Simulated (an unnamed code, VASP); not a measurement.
# Si26C27 (V_Si): VASP beside the unnamed code, part 2 of 2

Aim: how closely do two programs agree when they are given the same cell, functional and k mesh? The cell is taken from a series of runs on this material, whose earlier steps may have relaxed, scaled, displaced or heated it; both programs get it as it stands.

VASP 6.6.1 and the unnamed code.

So far. Step 3 (VASP: single point, r2SCAN, pair 1): The run ends at a pressure of 23.32 GPa, with forces up to 0.81 eV/Å.

### Step 5. The unnamed code: single point, r2SCAN, pair 2

Level of this step: the unnamed code beside VASP: Kohn-Sham DFT, plane waves, r2SCAN (unnamed code).

A single point takes one fixed geometry, so differences don't come from the geometry; what else differs is listed under the comparison.

The cell is taken from a series of runs on this material, whose earlier steps may have relaxed, scaled, displaced or heated it; both programs get it as it stands.

input.yaml reads:

```yaml
crystal:
  checkpoint: "../q0.relax.run"
  host: checkpoint
basis:
  ecutwfc: 500
  xc_grid: 2
hamiltonian:
  xc: r2scan
  pseudopotentials: { kind: paw, paw: { folder: soft_1 } }
kpoints:
  mp_grid: { grid: [2, 2, 2], shift: [0.5, 0.5, 0.5] }
scf:
  occupations: { method: fixed }
  max_iter: 80
output:
  forces: true
  eigenvalues: true
  charged_corrections:
    epsilon: 7.06
    static_epsilon: 10.43
    defect_position: [0.333333, 0.666667, 0.666667]
  eigenstates: { localisation: true }
  populations: true
  band_densities: [{ bands: [v1, v1] }, { bands: [c1, c1] }]
  write_density: true
  write_potential: true
  volumetric_format: npy
  elf: true
checkpoint:
  read: "../q0.relax.run"
  write: "../q0.point.run"
  compress: false
  write_wavefunctions: false
  write_every: 100000
```

Started as:

```bash
$ dft run input.yaml --threads 8 --pin off --max-ram 15073MiB --backend cpu --events-out ev --progress --plain --runs-dir out
```

Numbers of over 12 decimals in the logs are rounded to 6 here.

What it wrote:

```text
[...]
Crystal: 53 atoms, lattice volume = 509.401 Å³
Basis set: ecut = 500 eV, 12939 PW (Γ), exchange–correlation on 144×144×144 points (8 copies of the dense FFT grid, shifted against one another)
Bands: 159, of which v1, the nominal top of the filled ones, is band 106 counted from 1 (105 counted from 0)
Symmetry: 1 space group operations
[...]
k-points: 4 of 8 (time reversal used)
[...]
6     Si      2.8819
     7      C      5.0306
[...]
49     Si      2.8970
    50      C      5.0296
    51     Si      2.8925
    52      C      4.9877
  spilling = 0.010813 (of n_electrons = 212.000000)
--- Band densities, each state counted as filled ---
  window                                       electrons  max residual (eV)  cut levels
  bands: [v1, v1]                               2.000000             1.6e-9           0
  bands: [c1, c1]                               2.000000             3.6e-5           1
[key lines of the parts left out:]
SCF converged after 2 iterations
Free energy (F): -23415.441929 eV
Fermi energy:    10.838963 eV
```

It took 21 s on 8 threads of Arm Neoverse N1, shared host; peak memory 2.2 GiB.

### Step 6. VASP: single point, r2SCAN, pair 2

The same cell, functional and mesh now go to VASP, with its own data sets.

INCAR reads:

```
SYSTEM = Si26C27
PREC = Accurate
ENCUT = 580
EDIFF = 1E-06
NELM = 120
ISMEAR = 0
SIGMA = 0.01
LREAL = Auto
ALGO = Normal
METAGGA = R2SCAN
LASPH = .TRUE.
NBANDS = 144
LORBIT = 11
LWAVE = .FALSE.
LCHARG = .FALSE.
ISIF = 2
ISYM = 0
GGA_COMPAT = .FALSE.
EFERMI = MIDGAP
LMIXTAU = .TRUE.
KPAR = 4
```

POSCAR reads:

```
Si26C27
1.0
    0.0000000000      6.3388420664      6.3388420664
    6.3388420664      0.0000000000      6.3388420664
    6.3388420664      6.3388420664      0.0000000000
Si C
26 27
Direct
    0.0009434186      0.9994495175      0.0002519241
    0.0009200855      0.9994461099      0.3337742868
    0.0050401045      0.9989953136      0.6651975855
    0.0009095240      0.3329701194      0.0002665139
    0.0009060934      0.3329359902      0.3337654552
    0.0008425323      0.3328868224      0.6668701751
    0.0050426121      0.6643814531      0.9997955133
    0.0008369189      0.6660405850      0.3337129646
    0.0045874843      0.6644883202      0.6653071689
    0.3339901286      0.9995877176      0.0003624044
    0.3323308676      0.9990302283      0.3378729673
    0.3327279936      0.9990354281      0.6655929877
    0.3323478528      0.3371116381      0.9997550797
    0.3340053520      0.3328856111      0.3337017565
    0.3324477598      0.3366702834      0.6653085152
    0.3327158449      0.6647772315      0.9998092562
    0.3324283285      0.6644791051      0.3374268366
    0.6675977667      0.9996678232      0.0004512800
    0.6673875663      0.9994562738      0.3338029560
    0.6675182997      0.9995932136      0.6668499631
    0.6673946069      0.3329979123      0.0002644337
    0.6674088692      0.3329735260      0.3337641818
    0.6669113265      0.3371190373      0.6652040503
    0.6675290920      0.6660606364      0.0003701989
    0.6669760706      0.6643694356      0.3378930855
    0.6669501289      0.6647899670      0.6655958757
    0.0840976445      0.0829149768      0.0837327490
    0.0836740405      0.0837944384      0.4165383820
    0.0838176240      0.0836690458      0.7504732067
    0.0836630214      0.4157168498      0.0846316668
    0.0841709287      0.4162108453      0.4170381111
    0.0836642058      0.4157119206      0.7504841999
    0.0838083548      0.7496568272      0.0844996777
    0.0836681701      0.7496603354      0.4165314444
    0.0724711879      0.7533082633      0.7541383965
    0.4173776666      0.0830410505      0.0838005175
    0.4176077515      0.0836641973      0.4166796820
    0.4173457380      0.0832591736      0.7501882380
    0.4176109560      0.4158654472      0.0844925363
    0.4176264247      0.4157111459      0.4165223381
    0.4212338525      0.4046466088      0.7540808140
    0.4173634353      0.7494226116      0.0839972229
    0.4213264065      0.7533528281      0.4051737072
    0.4223492592      0.7544056638      0.7552129498
    0.7508862043      0.0829385013      0.0837488783
    0.7508696756      0.0829236126      0.4169557755
    0.7509625454      0.0830485773      0.7502254881
    0.7508644633      0.4161679010      0.0837252482
    0.7517727814      0.4157190993      0.4165239437
    0.7516296316      0.4158761637      0.7504745110
    0.7509635646      0.7494517299      0.0838065178
    0.7516194359      0.7496630804      0.4166819112
    0.7511687318      0.7494272868      0.7502076225
```

KPOINTS reads:

```
Points of the shifted mesh
8
Reciprocal
 0.2500000000  0.2500000000  0.2500000000 1
 0.2500000000  0.2500000000  0.7500000000 1
 0.2500000000  0.7500000000  0.2500000000 1
 0.2500000000  0.7500000000  0.7500000000 1
 0.7500000000  0.2500000000  0.2500000000 1
 0.7500000000  0.2500000000  0.7500000000 1
 0.7500000000  0.7500000000  0.2500000000 1
 0.7500000000  0.7500000000  0.7500000000 1
```

PAW data sets: Si and C (PBE family, release 64).

Started as:

```bash
$ mpirun -np 8 vasp_std
```

What it wrote:

```text
[banner, memory and clock lines left out]
running    8 mpi-ranks, on    1 nodes
[...]
[... a notice as in an earlier step ...]

 [... a notice as in an earlier step ...]

 LDA part: xc-table for (None), standard interpolation
 POSCAR, INCAR and KPOINTS ok, starting setup
[...]
entering main loop
       N       E                     dE             d eps       ncg     rms          rms(c)
DAV:   1     0.624177743163E+03    0.62418E+03   -0.10933E+05  2304   0.152E+03
DAV:   2    -0.506069594654E+03   -0.11302E+04   -0.10710E+04  2800   0.261E+02
DAV:   3    -0.581945488236E+03   -0.75876E+02   -0.74800E+02  2752   0.629E+01
DAV:   4    -0.583540974834E+03   -0.15955E+01   -0.15885E+01  2768   0.100E+01
[...]
DAV:  18    -0.501777124755E+03   -0.20196E-02   -0.30697E-04  2568   0.669E-02    0.155E+00
DAV:  19    -0.501777507379E+03   -0.38262E-03   -0.51420E-05  2760   0.199E-02    0.161E+00
DAV:  20    -0.501777506757E+03    0.62187E-06   -0.15133E-06  1768   0.354E-03
   1 F= -.50177751E+03 E0= -.50177751E+03  d E =-.461687E-62
```

From OUTCAR (step 6):

```text
  Total       75.5258620     75.5216549     75.5295694      0.5644340      0.5724834      0.5496902
  in kB      237.5453225    237.5320904    237.5569833      1.7752680      1.8005852      1.7288955
  external PRESSURE =     237.5447987 kB  Pullay stress =       0.0000000 kB

 POSITION                                       TOTAL-FORCE (eV/Angst)
 -----------------------------------------------------------------------------------
      6.33695      0.00758      6.34133         0.001431      0.003917     -0.000277
      8.45107      2.12157      6.34116         0.000152     -0.003215     -0.000273
     10.54906      4.24853      6.36442        -0.033180      0.034298     -0.022305
      2.11233      0.00745      2.11641        -0.000685      0.000540     -0.003099
      4.22612      2.12143      2.11617         0.005784      0.002315      0.003080
[... 4 lines left out ...]
      6.33853      2.11941      8.45334         0.002919     -0.005008     -0.005517
      8.47442      4.24832      8.43929        -0.024898      0.033869     -0.034853
     10.55182      6.32820      8.44184        -0.061361      0.052870     -0.061700
      8.47419      8.44399      4.24360        -0.013785     -0.031447      0.031286
      4.22539      4.23249      4.22732         0.006134     -0.003732     -0.003439
[...]
-----------------------------------------------------------------------------------
    total drift:                               -0.035792     -0.026114     -0.024269

  FREE ENERGIE OF THE ION-ELECTRON SYSTEM (eV)
  ---------------------------------------------------
  free  energy   TOTEN  =      -501.7775067570 eV

  energy  without entropy=     -501.7775067570  energy(sigma->0) =     -501.77750676

[... 1 part as in an earlier step ...]
```

The run ends at a pressure of 23.75 GPa, with forces up to 0.10 eV/Å.

### Step 7. Differences

Both answers:

```csv
quantity,unnamed code,VASP,difference
gap on the k mesh (eV),0.233,0.235,-0.002
```

The largest component of a force difference here is 60 meV/Å. A gap on the mesh is an upper bound, since the band edges may lie between its points. VASP's last cycles still show a density residual of 2e-01, so its state may not be settled.

### Step 8. The unnamed code: single point, r2SCAN, pair 3

A single point takes one fixed geometry, so differences don't come from the geometry; what else differs is listed under the comparison.

The cell is taken from a series of runs on this material, whose earlier steps may have relaxed, scaled, displaced or heated it; both programs get it as it stands.

input.yaml, the sections that differ from step 5:

```yaml
crystal:
  checkpoint: "../qp1_M1.relax.run"
  host: checkpoint
output:
  forces: true
  eigenvalues: true
  charged_corrections: { defect_position: [0.333333, 0.666667, 0.666667] }
checkpoint:
  read: "../qp1_M1.relax.run"
  write: "../qp1_M1.point_neutral.run"
  compress: false
  write_wavefunctions: false
  write_every: 100000
# basis, hamiltonian, kpoints, scf: as in step 5
```

Started as:

```bash
$ dft run input.yaml --threads 8 --pin off --max-ram 15073MiB --backend cpu --events-out ev --progress --plain --runs-dir out
```

What it wrote:

```text
[...]
Crystal: 53 atoms, lattice volume = 509.401 Å³
Basis set: ecut = 500 eV, 12939 PW (Γ), exchange–correlation on 144×144×144 points (8 copies of the dense FFT grid, shifted against one another)
Bands: 159, of which v1, the nominal top of the filled ones, is band 106 counted from 1 (105 counted from 0)
Symmetry: 1 space group operations
[...]
k-points: 4 of 8 (time reversal used)
[...]
max |Σ_I F_I| component: 5.38e-3 eV/Å
--- Band table (eV) ---
  k-point 0: bands = [... 102 lower, 9.4124, 9.8251, 9.8252, 11.0286, 11.4138, 11.4142, 13.1649, 13.1981, ... 13 higher]
  k-point 1: bands = [... 102 lower, 9.3866, 9.5062, 9.7593, 10.3926, 11.2549, 11.3161, 12.5063, 13.7837, ... 13 higher]
  k-point 2: bands = [... 102 lower, 9.3866, 9.5062, 9.7593, 10.3922, 11.2549, 11.3163, 12.5063, 13.7836, ... 13 higher]
  k-point 3: bands = [... 102 lower, 9.3866, 9.5063, 9.7592, 10.3919, 11.2548, 11.3165, 12.5063, 13.7836, ... 13 higher]
[key lines of the parts left out:]
SCF converged after 9 iterations
Free energy (F): -23415.350942 eV
Fermi energy:    11.028640 eV
```

Run time: 29 s. Hardware: 8 threads of Arm Neoverse N1, shared host; peak memory 2.3 GiB.

### Step 9. VASP: single point, r2SCAN, pair 3

The same cell, functional and mesh now go to VASP, with its own data sets.

INCAR is that of step 6.

POSCAR reads:

```
Si26C27
1.0
    0.0000000000      6.3388420664      6.3388420664
    6.3388420664      0.0000000000      6.3388420664
    6.3388420664      6.3388420664      0.0000000000
Si C
26 27
Direct
    0.9991455946      0.0009831883      0.0007080209
    0.9991834690      0.0009440618      0.3336596212
    0.0029106866      0.0028495047      0.6644087599
    0.9991703922      0.3339297053      0.0007029507
    0.9995024031      0.3342265104      0.3339772238
    0.9994863135      0.3342259875      0.6667715399
    0.0028979826      0.6646922001      0.0025937091
    0.9994825514      0.6670343960      0.3339577797
    0.0029807545      0.6645905073      0.6643240570
    0.3317141498      0.0011193734      0.0008336017
    0.3299313283      0.0028863437      0.3373647076
    0.3300684174      0.0024378615      0.6645337861
    0.3299276067      0.3376543529      0.0026178665
    0.3323066507      0.3342192330      0.3339634979
    0.3298491710      0.3377154468      0.6643315402
    0.3300727912      0.6648277114      0.0021738224
    0.3298363553      0.6645682071      0.3374553514
    0.6663704511      0.0011487392      0.0008539523
    0.6662156597      0.0009709931      0.3336366076
    0.6663507371      0.0011125839      0.6662110062
    0.6662093809      0.3339225792      0.0007093520
    0.6661912540      0.3339360173      0.3336718367
    0.6681450379      0.3376527563      0.6644027472
    0.6663579963      0.6664787432      0.0008397528
    0.6681637473      0.6646605404      0.3373726766
    0.6676985615      0.6648215375      0.6645348623
    0.0825331392      0.0841962135      0.0839250563
    0.0820612205      0.0850763896      0.4165426568
    0.0821090039      0.0850921022      0.7508689681
    0.0820568323      0.4168236741      0.0848201935
    0.0827134067      0.4174429309      0.4171818407
    0.0820270937      0.4167754142      0.7508898987
    0.0821159394      0.7511434585      0.0848211530
    0.0820245584      0.7511412960      0.4165153343
    0.0666741406      0.7561159046      0.7558567243
    0.4163357202      0.0838200183      0.0835387734
    0.4163870057      0.0850940992      0.4165909172
    0.4162976291      0.0839466570      0.7507684988
    0.4163759459      0.4168793129      0.0848312816
    0.4163933014      0.4167657439      0.4165278760
    0.4213838602      0.4014460111      0.7558470688
    0.4162985401      0.7510566166      0.0836914813
    0.4214188691      0.7561321178      0.4010787036
    0.4211112766      0.7558352335      0.7555732615
    0.7494432670      0.0842077053      0.0839208317
    0.7494405445      0.0841863135      0.4170320202
    0.7490604836      0.0838255007      0.7508127535
    0.7494400222      0.4173020759      0.0839257255
    0.7503571340      0.4167956493      0.4165364988
    0.7503611199      0.4168623489      0.7508742583
    0.7490450263      0.7511062976      0.0835479278
    0.7503613830      0.7511422809      0.4165850127
    0.7491985497      0.7510514316      0.7507743849
```

KPOINTS is that of step 6.

Started as:

```bash
$ mpirun -np 8 vasp_std
```

What it wrote:

```text
[... set-up lines as in an earlier step ...]
 entering main loop
       N       E                     dE             d eps       ncg     rms          rms(c)
DAV:   1     0.625358191272E+03    0.62536E+03   -0.10934E+05  2304   0.152E+03
DAV:   2    -0.506523174458E+03   -0.11319E+04   -0.10718E+04  2816   0.261E+02
DAV:   3    -0.582025506620E+03   -0.75502E+02   -0.74468E+02  2760   0.630E+01
DAV:   4    -0.583602857920E+03   -0.15774E+01   -0.15706E+01  2768   0.999E+00
[...]
DAV:  23    -0.501684947969E+03    0.13974E-04   -0.26706E-05  2672   0.126E-02    0.387E-02
DAV:  24    -0.501684943491E+03    0.44777E-05   -0.11231E-05  2624   0.883E-03    0.456E-03
DAV:  25    -0.501684943055E+03    0.43651E-06   -0.15999E-06  1536   0.359E-03
   1 F= -.50168494E+03 E0= -.50168494E+03  d E =-.250641E-57
```

From OUTCAR (step 9):

```text
  Total       75.5324491     75.5196607     75.5188917      0.2617825      0.2632736      0.2603956
  in kB      237.5660406    237.5258181    237.5233995      0.8233631      0.8280529      0.8190011
  external PRESSURE =     237.5384194 kB  Pullay stress =       0.0000000 kB

 POSITION                                       TOTAL-FORCE (eV/Angst)
 -----------------------------------------------------------------------------------
      0.01072      6.33791      6.33966        -0.124999      0.010698      0.010751
      2.12100      8.44868      6.33965         0.005364      0.108231      0.002495
      4.22964      4.23003      0.03651        -0.252742      0.251331     -0.572737
      2.12118      6.33804      8.45031         0.003368      0.002073      0.112060
      4.23564      8.45272      8.45430        -0.078468     -0.080994     -0.080317
      6.34517     10.56215      8.45419         0.076330      0.077863     -0.083202
      4.22982      0.03481      4.23175        -0.256329     -0.571994      0.250327
      6.34513      8.45247     10.56379         0.074571     -0.082253      0.078064
      8.42378      4.22994      4.23163         0.663186      0.200563      0.197166
      0.01238      2.10797      2.10978        -0.195324      0.134521      0.136361
      2.15680      4.22988      2.10968        -0.576469      0.248719     -0.256767
      4.22783      6.30463      2.10770        -0.240620      0.686326     -0.244797
      2.15693      2.10795      4.23170        -0.577367     -0.257186      0.250052
      4.23550      4.22338      4.22500        -0.082401      0.077501      0.077853
[...]
-----------------------------------------------------------------------------------
    total drift:                                0.012326      0.002355     -0.005183

  FREE ENERGIE OF THE ION-ELECTRON SYSTEM (eV)
  ---------------------------------------------------
  free  energy   TOTEN  =      -501.6849430549 eV

  energy  without entropy=     -501.6849430549  energy(sigma->0) =     -501.68494305

[... 1 part as in an earlier step ...]
```

The run ends at a pressure of 23.75 GPa, with forces up to 0.77 eV/Å.

### Step 10. Differences

Compared:

```csv
quantity,unnamed code,VASP,difference
gap on the k mesh (eV),0.226,0.226,0.000
```

Forces on 10 of the 53 atoms, those with the largest forces and the largest differences (eV/Å; atoms numbered as in POSCAR):

```csv
atom,"unnamed code x, y, z","VASP x, y, z"
Si7,"-0.255, -0.579, 0.250","-0.256, -0.572, 0.250"
Si9,"0.667, 0.199, 0.197","0.663, 0.201, 0.197"
Si12,"-0.240, 0.693, -0.244","-0.241, 0.686, -0.245"
Si13,"-0.582, -0.260, 0.253","-0.577, -0.257, 0.250"
Si15,"0.203, 0.668, 0.199","0.200, 0.668, 0.203"
Si16,"-0.242, -0.244, 0.691","-0.243, -0.246, 0.684"
Si17,"0.203, 0.200, 0.671","0.201, 0.203, 0.671"
Si26,"0.691, -0.240, -0.243","0.688, -0.241, -0.245"
C32,"-0.082, -0.080, -0.099","-0.083, -0.083, -0.092"
C34,"-0.083, -0.099, -0.080","-0.083, -0.092, -0.083"
```

The forces differ by 2.8 meV/Å r.m.s., which is 1.3 % of the r.m.s. force of 0.216 eV/Å (both taken over all components). A gap on the mesh is an upper bound, since the band edges may lie between its points.

### Step 11. What came out

| Quantity | Value |
| --- | --- |
| r.m.s. force difference (single point, r2SCAN, pair 1) | 1.5 % of the r.m.s. force |
| r.m.s. force difference (single point, r2SCAN, pair 2) | 19 meV/Å |
| r.m.s. force difference (single point, r2SCAN, pair 3) | 1.3 % of the r.m.s. force |

**Reading.** The r.m.s. force difference is 19 meV/Å (single point, r2SCAN, pair 2), beyond the 12 meV/Å picked in this series as the mark of a large difference. What causes the difference of the single point, r2SCAN, pair 2 pair stays open here. How closely two codes agree says nothing of how well the functional describes the real material.

### A fault in the set-up: the electronic cycle stopped too early

The electronic cycle of VASP's single point in step 6 ended like this:

```text
DAV:  18    -0.501777124755E+03   -0.20196E-02   -0.30697E-04  2568   0.669E-02    0.155E+00
DAV:  19    -0.501777507379E+03   -0.38262E-03   -0.51420E-05  2760   0.199E-02    0.161E+00
DAV:  20    -0.501777506757E+03    0.62187E-06   -0.15133E-06  1768   0.354E-03
```

It met EDIFF = 1e-06 eV while the density's residual, rms(c) in the last column, was still 0.16. EDIFF only tests the change in energy from one step to the next, and that can pause while the density is still moving.

The rerun has a tighter EDIFF. Changes to INCAR:

```diff
-EDIFF = 1E-06
+EDIFF = 1E-09
-NELM = 120
+NELM = 300
```

Started by `mpirun -np 16 vasp_std`, it ends with:

```text
DAV:  39    -0.501775391715E+03   -0.24593E-08   -0.47060E-11  1344   0.226E-05    0.442E-05
DAV:  40    -0.501775391722E+03   -0.69849E-08   -0.50845E-11  1344   0.148E-05    0.244E-05
DAV:  41    -0.501775391723E+03   -0.53114E-09    0.29876E-12  1344   0.743E-06
   1 F= -.50177539E+03 E0= -.50177539E+03  d E =-.626169E-61
```

Before and after:

| run | EDIFF (eV) | last rms(c) | energy (eV) | gap (eV) | pressure (GPa) | largest force (eV/Å) |
| --- | --- | --- | --- | --- | --- | --- |
| first run | 1e-06 | 1.6e-01 | -501.7775 | 0.235 | 23.75 | 0.102 |
| the same again | 1e-06 | 1.6e-01 | -501.7775 | 0.235 | 23.75 | 0.102 |
| test | 1e-08 | 7.1e-05 | -501.7754 | 0.233 | 23.53 | 0.015 |
| rerun | 1e-09 | 2.4e-06 | -501.7754 | 0.233 | 23.53 | 0.015 |

The last step of the series changes these results by at most 0.0001 eV, 0.01 GPa and 0.001 eV/Å, which is about how well the rerun is converged in this setting. The first run was on 8 MPI ranks of Intel Xeon 6975P-C (Granite Rapids), shared host. The new runs used another build of VASP 6.6.1, on 16 MPI ranks of AMD EPYC (Zen 4) in a virtual machine, shared host.

The largest force goes from 0.102 to 0.015 eV/Å (-84.9 %). Single force components change by up to 0.055 eV/Å. These values supersede the first ones. Other numbers and conclusions above still rest on the first settings, and may be off too.

Beside the unnamed code, whose run is unchanged (differences are the unnamed code less VASP):

| quantity | unnamed code | VASP, first | VASP, rerun | difference, first | difference, rerun |
| --- | --- | --- | --- | --- | --- |
| gap (eV) | 0.233 | 0.235 | 0.233 | -0.002 | +0.001 |

The r.m.s. difference from the unnamed code's forces goes from 19 to 2.6 meV/Å.

[Lines on the potential files, build, host, timing and source positions are cut from VASP's logs without a mark.]

[Logs are printed without paths, hosts, clocks, repeated set-up lines and the standing remarks that a program may print on its own settings, such as how far it seeks lower states.]

[Hosts, paths, dates, database ids (printed as entryN), source tags and the programs' standing remarks are cut or masked in the printed files.]

[VASP runs that did not converge can be left out without a line of their own.]
